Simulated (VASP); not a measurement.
# MgI2 in VASP: further runs

MgI2 is run at these levels: PBE; tasks: single point, relaxation of cell and atoms.

Program: VASP 6.6.1. These are calculated values, not measurements. Logs are shortened: lines on timing, memory, paths and dates and some standing lists are left out, and cuts for length are marked.

## Step 1: The cell of the first run

The cell holds a slab with vacuum, 3 atoms: a = 4.200 Å, b = 4.200 Å, c = 30.680 Å, α = 90.00°, β = 90.00°, γ = 120.00°.

## Step 2: Single point, PBE

File INCAR:

```
SYSTEM = MgI2
PREC = Accurate
ENCUT = 520
EDIFF = 1E-6
ISMEAR = -1
SIGMA = 0.05
LREAL = .False.
LASPH = .True.
NELM = 100
ALGO = Normal
ISIF = 2
LWAVE = .False.
LCHARG = .False.
LDIPOL = .True.
IDIPOL = 3
DIPOL = 0.5 0.5 0.317
GGA = PE
NBANDS = 15
```

File KPOINTS:

```
regular mesh
0
Gamma
  8 8 1
  0 0 0
```

File POSCAR:

```
MgI2
1.0
    4.2000923368      0.0000000000      0.0000000000
   -2.1000461684      3.6373866619      0.0000000000
    0.0000000000      0.0000000000     30.6800002912
I Mg
2 1
Direct
    0.0000000000      0.0000000000      0.3714350502
    0.6666666667      0.3333333333      0.2622024927
    0.3333333333      0.6666666667      0.3168187714
```

Potentials or basis: VASP PAW PBE potentials, release 64 (I, Mg).

Launch:

```bash
$ cat potpaw_PBE.64/I/POTCAR potpaw_PBE.64/Mg/POTCAR > POTCAR
$ mpirun -np 1 vasp_std > vasp.out
```

OUTCAR:

```text
SYSTEM = MgI2
   PREC = Accurate
   ENCUT = 520
   EDIFF = 1E-6
   ISMEAR = -1
   LREAL = .False.
   LASPH = .True.
   NELM = 100
   ISIF = 2
   GGA = PE

 ion  position               nearest neighbor table
   1  0.000  0.000  0.371-   3 2.95   3 2.95   3 2.95
   2  0.667  0.333  0.262-   3 2.95   3 2.95   3 2.95
   3  0.333  0.667  0.317-   2 2.95   2 2.95   2 2.95   1 2.95   1 2.95   1 2.95

  LATTYP: Found a hexagonal cell.
 ALAT       =     4.2000923368
 C/A-ratio  =     7.3046013828

  Lattice vectors:

 A1 = (   4.2000923368,   0.0000000000,   0.0000000000)
 A2 = (  -2.1000461684,   3.6373866619,   0.0000000000)
 A3 = (   0.0000000000,   0.0000000000,  30.6800002912)

Analysis of symmetry for initial positions (statically):
=====================================================================
 Subroutine PRICEL returns:
 Original cell was already a primitive cell.

 Routine SETGRP: Setting up the symmetry group for a
 hexagonal supercell.

 Subroutine GETGRP returns: Found 12 space group operations
 (whereof  6 operations were pure point group operations)
 out of a pool of 24 trial point group operations.

The static configuration has the point symmetry C_3v.
 The point group associated with its full space group is D_3d.

Analysis of symmetry for dynamics (positions and initial velocities):
=====================================================================
 Subroutine PRICEL returns:
 Original cell was already a primitive cell.

 Routine SETGRP: Setting up the symmetry group for a
 hexagonal supercell.

 Subroutine GETGRP returns: Found 12 space group operations
 (whereof  6 operations were pure point group operations)
 out of a pool of 24 trial point group operations.

The dynamic configuration has the point symmetry C_3v.
 The point group associated with its full space group is D_3d.

 Subroutine INISYM returns: Found 12 space group operations
 (whereof  6 operations are pure point group operations),
 and found     1 'primitive' translations

----------------------------------------------------------------------------------------

                                     Primitive cell

  volume of cell :     468.7094

  direct lattice vectors                    reciprocal lattice vectors
     4.200092337  0.000000000  0.000000000     0.238090004  0.137461328  0.000000000
    -2.100046168  3.637386662  0.000000000     0.000000000  0.274922655  0.000000000
     0.000000000  0.000000000 30.680000291     0.000000000  0.000000000  0.032594524

  length of vectors
     4.200092337  4.200092337 30.680000291     0.274922655  0.274922655  0.032594524

  position of ions in fractional coordinates (direct lattice)
     0.000000000  0.000000000  0.371435050
     0.666666667  0.333333333  0.262202493
     0.333333333  0.666666667  0.316818771

  ion indices of the primitive-cell ions
   primitive index   ion index
                 1           1
                 2           2
                 3           3

----------------------------------------------------------------------------------------

 KPOINTS: regular mesh

Automatic generation of k-mesh.
 Grid dimensions read from file:
 generate k-points for:    8    8    1

 Generating k-lattice:

  Cartesian coordinates                     Fractional coordinates (reciprocal lattice)
     0.029761250  0.017182666  0.000000000     0.125000000  0.000000000  0.000000000
     0.000000000  0.034365332  0.000000000     0.000000000  0.125000000  0.000000000
     0.000000000  0.000000000  0.032594524     0.000000000  0.000000000  1.000000000

  Length of vectors
     0.034365332  0.034365332  0.032594524

  Shift w.r.t. Gamma in fractional coordinates (k-lattice)
     0.000000000  0.000000000  0.000000000

 Subroutine IBZKPT returns following result:
 ===========================================

 Found     10 irreducible k-points:

 Following reciprocal coordinates:
            Coordinates               Weight
  0.000000  0.000000  0.000000      1.000000
  0.125000  0.000000  0.000000      6.000000
  0.250000  0.000000  0.000000      6.000000
  0.375000  0.000000  0.000000      6.000000
  0.500000  0.000000  0.000000      3.000000
  0.125000  0.125000  0.000000      6.000000
  0.250000  0.125000  0.000000     12.000000
  0.375000  0.125000  0.000000     12.000000
  0.250000  0.250000  0.000000      6.000000
  0.375000  0.250000  0.000000      6.000000
   k-points           NKPTS =     10   k-points in BZ     NKDIM =     10   number of bands    NBANDS=     15
   number of dos      NEDOS =    301   number of ions     NIONS =      3
   total plane-waves  NPLWV = 245760
   dimension x,y,z NGX =    32 NGY =   32 NGZ =  240
   dimension x,y,z NGXF=    64 NGYF=   64 NGZF=  480
   ions per type =               2   1
   NGX,Y,Z   is equivalent  to a cutoff of  12.67, 12.67, 13.00 a.u.
   NGXF,Y,Z  is equivalent  to a cutoff of  25.33, 25.33, 26.01 a.u.
 SYSTEM =  MgI2
   PREC   = accura    normal or accurate (medium, high low for compatibility)
   ISTART =      0    job   : 0-new  1-cont  2-samecut
   ICHARG =      2    charge: 1-file 2-atom 10-const
   ISPIN  =      1    spin polarized calculation?
   LNONCOLLINEAR =      F non collinear calculations
   LSORBIT =      F    spin-orbit coupling
   LASPH  =      T    aspherical Exc in radial PAW
   ENCUT  =  520.0 eV  38.22 Ry    6.18 a.u.   7.81  7.81 57.04*2*pi/ulx,y,z
   NELM   =    100;   NELMIN=  2; NELMDL= -5     # of ELM steps
   EDIFF  = 0.1E-05   stopping-criterion for ELM
   LREAL  =      F    real-space projection
   EDIFFG = 0.1E-04   stopping-criterion for IOM
   NSW    =      0    number of steps for IOM
   IBRION =     -1    ionic relax: 0-MD 1-quasi-New 2-CG
   NFREE  =      0    steps in history (QN), initial steepest desc. (CG)
   ISIF   =      2    stress and relaxation
   ISYM   =      2    0-nonsym 1-usesym 2-fastsym
   POTIM  = 0.5000    time-step for ionic-motion
   TEBEG  =    0.0;   TEEND  =   0.0 temperature during run
   PSTRESS=    0.0 pullay stress
   NELECT =      16.0000    total number of electrons
   NUPDOWN=      -1.0000    fix difference up-down
   EMIN   =  10.00;   EMAX   =-10.00  energy-range for DOS
   EFERMI =   0.00;   METHOD = LEGACY
   ISMEAR =    -1;   SIGMA  =   0.05  broadening in eV -4-tet -1-fermi 0-gaus
   EFERMI_NEDOS =   21; number of points for ismear=-14 and -15
   IALGO  =     38    algorithm
   IMIX   =      4    mixing-type and parameters
     AMIX     =   0.40;   BMIX     =  1.00
     AMIX_MAG =   1.60;   BMIX_MAG =  1.00
  volume/ion in A,a.u.               =     156.24      1054.34
  Fermi-wavevector in a.u.,A,eV,Ry     =   0.531064  1.003566  3.837238  0.282029
  Thomas-Fermi vector in A             =   1.553915
   LORBIT       =      0    0 simple, 1 ext, 2 COOP (PROOUT), +10 PAW based schemes
   GGA     = PE    functional components
   LHFCALC =     F    Hartree Fock is set to
   AEXX    =    0.0000 exact exchange contribution
   IVDW    =     0    specifies the selected vdW correction
   LEPSILON=     F    determine dielectric tensor
   LRPA    =     F    only Hartree local field effects (RPA)
 non-spin polarized calculation
  energy-cutoff  :      520.00
  volume of cell :      468.71
 maximum number of plane-waves:     12662
 NGX is ok and might be reduce to    32
   NGX = 15   NGY = 15   NGZ =115

 dipolmoment           0.000000      0.000000     -0.000000 electrons x Angstroem

 number of electron      16.0000000 magnetization

 dipolmoment           0.000000      0.000000      0.000000 electrons x Angstroem

 Free energy of the ion-electron system (eV)
  ---------------------------------------------------
  ext. energy  EPLUGINS =         0.00000000
  ---------------------------------------------------
  free energy    TOTEN  =        -7.73336670 eV

  energy without entropy =       -7.73336670  energy(sigma->0) =       -7.73336670

 E-fermi :  -3.4860     XC(G=0):  -2.1441

 val. band max:       -4.5724755761   @ k =   0.0000   0.0000   0.0000
 cond. band min:      -0.9354264102   @ k =   0.5000   0.0000   0.0000
 fundamental gap:      3.6370491660
 Fermi energy:        -3.4860434706

 k-point     1 :       0.0000    0.0000    0.0000
  band No.  band energies     occupation
      1     -16.3172      2.00000
      2     -15.8129      2.00000
      3      -7.4430      2.00000
      4      -5.1560      2.00000
      5      -4.8400      2.00000
      6      -4.8400      2.00000
      7      -4.5725      2.00000
      8      -4.5725      2.00000
      9      -0.5919      0.00000
     10       0.3257      0.00000
     11       1.4818      0.00000
     12       1.5308      0.00000
     13       1.9632      0.00000
     14       2.1153      0.00000
     15       2.1153      0.00000

 k-point     2 :       0.1250    0.0000    0.0000
  band No.  band energies     occupation
      1     -16.2449      2.00000
      2     -15.7697      2.00000
      3      -7.3810      2.00000
      4      -5.5090      2.00000
      5      -5.0779      2.00000
      6      -5.0160      2.00000
      7      -4.9863      2.00000
      8      -4.6076      2.00000
      9      -0.1247      0.00000
     10       0.8392      0.00000
     11       1.4092      0.00000
     12       1.5608      0.00000
     13       2.0207      0.00000
     14       2.2558      0.00000
     15       2.3692      0.00000
[... 113 lines left out ...]
      3      -7.5981      2.00000
      4      -6.9801      2.00000
      5      -6.5146      2.00000
      6      -5.9013      2.00000
      7      -5.4976      2.00000
      8      -5.0378      2.00000
      9      -0.0816      0.00000
     10       1.5337      0.00000
     11       2.2212      0.00000
     12       2.7631      0.00000
     13       2.9232      0.00000
     14       3.1363      0.00000
     15       3.3016      0.00000

 k-point    10 :       0.3750    0.2500    0.0000
  band No.  band energies     occupation
      1     -15.6151      2.00000
      2     -15.5509      2.00000
      3      -7.6545      2.00000
      4      -6.9934      2.00000
      5      -6.7139      2.00000
      6      -6.2117      2.00000
      7      -5.3454      2.00000
      8      -5.1744      2.00000
      9      -0.1848      0.00000
     10       1.8718      0.00000
     11       1.9523      0.00000
     12       2.6777      0.00000
     13       3.0799      0.00000
     14       3.9026      0.00000
     15       3.9838      0.00000

------------------------ aborting loop because EDIFF is reached ----------------------------------------

 vacuum level on the upper side and lower side of the slab       (xc-potential included)        -0.006        -0.006

  FORCE on cell =-STRESS in cart. coord.  units (eV):
  Direction    XX          YY          ZZ          XY          YZ          ZX
  --------------------------------------------------------------------------------------
  -------------------------------------------------------------------------------------
  Total        0.0018937      0.0018937     -0.0388486     -0.0000000      0.0000000      0.0000000
  in kB        0.0064731      0.0064731     -0.1327953     -0.0000000      0.0000000      0.0000000
  external PRESSURE =      -0.0399497 kB  Pullay stress =       0.0000000 kB

 VOLUME and BASIS-vectors are now :
 -----------------------------------------------------------------------------
  energy-cutoff  :      520.00
  volume of cell :      468.71
      direct lattice vectors                 reciprocal lattice vectors
     4.200092337  0.000000000  0.000000000     0.238090004  0.137461328  0.000000000
    -2.100046168  3.637386662  0.000000000     0.000000000  0.274922655  0.000000000
     0.000000000  0.000000000 30.680000291     0.000000000  0.000000000  0.032594524

 POSITION                                       TOTAL-FORCE (eV/Angst)
 -----------------------------------------------------------------------------------
      0.00000      0.00000     11.39563         0.000000     -0.000000     -0.010988
      2.10005      1.21246      8.04437        -0.000000      0.000000      0.010988
     -0.00000      2.42492      9.72000        -0.000000      0.000000     -0.000000
 -----------------------------------------------------------------------------------
    total drift:                               -0.000000      0.000000      0.000001

  FREE ENERGIE OF THE ION-ELECTRON SYSTEM (eV)
  ---------------------------------------------------
  free  energy   TOTEN  =        -7.7333666999 eV

  energy  without entropy=       -7.7333666999  energy(sigma->0) =       -7.73336670

 vacuum level on the upper side and lower side of the slab         1.880         1.880
```

It took 96 s on 1 thread of Intel Xeon Platinum 8488C (Sapphire Rapids), shared host; peak memory 0.56 GiB.

What came out:

* Free energy: -7.7334 eV
* Largest force: 0.011 eV/Å
* Band gap on the k mesh: 3.64 eV, indirect (least direct gap 3.98 eV)

Forces on the atoms (eV/Å):
```
I    0.000  0.000 -0.011
I    0.000  0.000  0.011
Mg   0.000  0.000  0.000
```

Caveat: spin-orbit coupling is left out, which moves the levels of the heavy elements.

## Step 3: Relaxation of cell and atoms, PBE

This run uses another cell than the first one, of 96.18 Å³/atom, 0.616 times its volume.

File INCAR:

```
ALGO = Normal
DIPOL = 0.5 0.5 0.500
EDIFF = 1E-6
EDIFFG = -0.02
ENCUT = 600
GGA = PE
IBRION = 2
IDIPOL = 3
ISIF = 3
ISMEAR = -1
LASPH = T
LCHARG = F
LDIPOL = T
LREAL = F
LWAVE = F
NELM = 100
NSW = 70
PREC = Accurate
SIGMA = 0.05
```

File KPOINTS:

```
k-points
0
Gamma
  8 8 1
```

File POSCAR:

```
MgI2
1.0
    4.1400000000      0.0000000000      0.0000000000
   -2.0700000000      3.5853451700      0.0000000000
    0.0000000000      0.0000000000     19.4400000000
I Mg
2 1
Direct
    0.0000000000      0.0000000000      0.5884773700
    0.6666666700      0.3333333300      0.4115226300
    0.3333333300      0.6666666700      0.5000000000
```

Potentials or basis: VASP PAW PBE potentials, release 64 (I, Mg).

Launch:

```bash
$ cat potpaw_PBE.64/I/POTCAR potpaw_PBE.64/Mg/POTCAR > POTCAR
$ mpirun -np 1 vasp_std > vasp.out
```

Run time: 2.7 min. Hardware: 1 thread of Intel Xeon Platinum 8488C (Sapphire Rapids), shared host; peak memory 0.52 GiB.

It converged, with:

* Free energy: -7.7331 eV
* Relaxed cell: a = 4.201 Å, b = 4.201 Å, c = 19.102 Å, α = 90.00°, β = 90.00°, γ = 120.00°
* Space group after relaxing (to 0.05 Å): P-3m1 (No. 164)
* Energy gained by relaxing: 3.8 meV/atom
* Ionic steps: 3
* Largest force after relaxing: 0.011 eV/Å
* Band gap on the k mesh: 3.64 eV, indirect (least direct gap 3.98 eV)

Forces on the atoms (eV/Å):
```
I    0.000  0.000 -0.011
I    0.000  0.000  0.011
Mg   0.000  0.000  0.000
```

The path:
| step | energy change (eV) | largest force (eV/Å) | pressure (GPa) | volume (Å³) |
| --- | --- | --- | --- | --- |
| 1 | 0.0000 | 0.1252 | 0.06 | 288.55 |
| 2 | -0.0071 | 0.0791 | 0.03 | 289.96 |
| 3 | -0.0113 | 0.0115 | -0.01 | 292.00 |

Final structure:
```cif
data_structure
_symmetry_space_group_name_H-M 'P 1'
_symmetry_Int_Tables_number 1
_cell_length_a 4.2013
_cell_length_b 4.2013
_cell_length_c 19.1024
_cell_angle_alpha 90.000
_cell_angle_beta 90.000
_cell_angle_gamma 120.000
_cell_volume 292.00
loop_
_atom_site_label
_atom_site_type_symbol
_atom_site_fract_x
_atom_site_fract_y
_atom_site_fract_z
_atom_site_occupancy
I1 I 0.00000 0.00000 0.58770 1
I2 I 0.66667 0.33333 0.41230 1
Mg1 Mg 0.33333 0.66667 0.50000 1
```

Levels at points of the mesh, in eV from the valence-band top:
```tsv
k point	band 6	band 7	band 8	band 9	band 10	band 11
(0.00, 0.00, 0.00)	-0.27	0.00	0.00	3.98	4.90	6.07
(0.50, 0.00, 0.00)	-1.12	-0.63	-0.41	3.64	5.49	5.77
```

Caveat: spin-orbit coupling is left out, which moves the levels of the heavy elements.

Checking the settings:

A setting needs another look in one of the VASP runs behind these results (MgI2, PBE, 8×8×1 mesh). ISIF = 3 relaxes the whole cell, including the vector across the vacuum. That length has no physical value to relax to, so the relaxed volume means nothing, and if the vacuum shrinks the periodic images begin to interact. Only the in-plane vectors should relax.

So the calculation was run again with this line in the INCAR, and nothing else changed:

```
LATTICE_CONSTRAINTS = .TRUE. .TRUE. .FALSE.
```

|  | first run | second run |
| --- | --- | --- |
| length of the vector across the vacuum (Å) | 19.102 | 19.440 |
| relaxed length of the first cell vector (Å) | 4.201 | 4.204 |
| relaxed length of the second cell vector (Å) | 4.201 | 4.204 |
| gap on the k mesh (eV) | 3.64 | 3.64 |

The first run's third vector and volume are artefacts of the relaxation. The in-plane vectors differ by up to 0.003 Å between the runs.

Both runs used VASP 6.6.1, the later one in a build with local bug fixes that don't change this comparison. The second took 279 s on one core of an Intel Xeon Platinum 8375C, on a shared host.
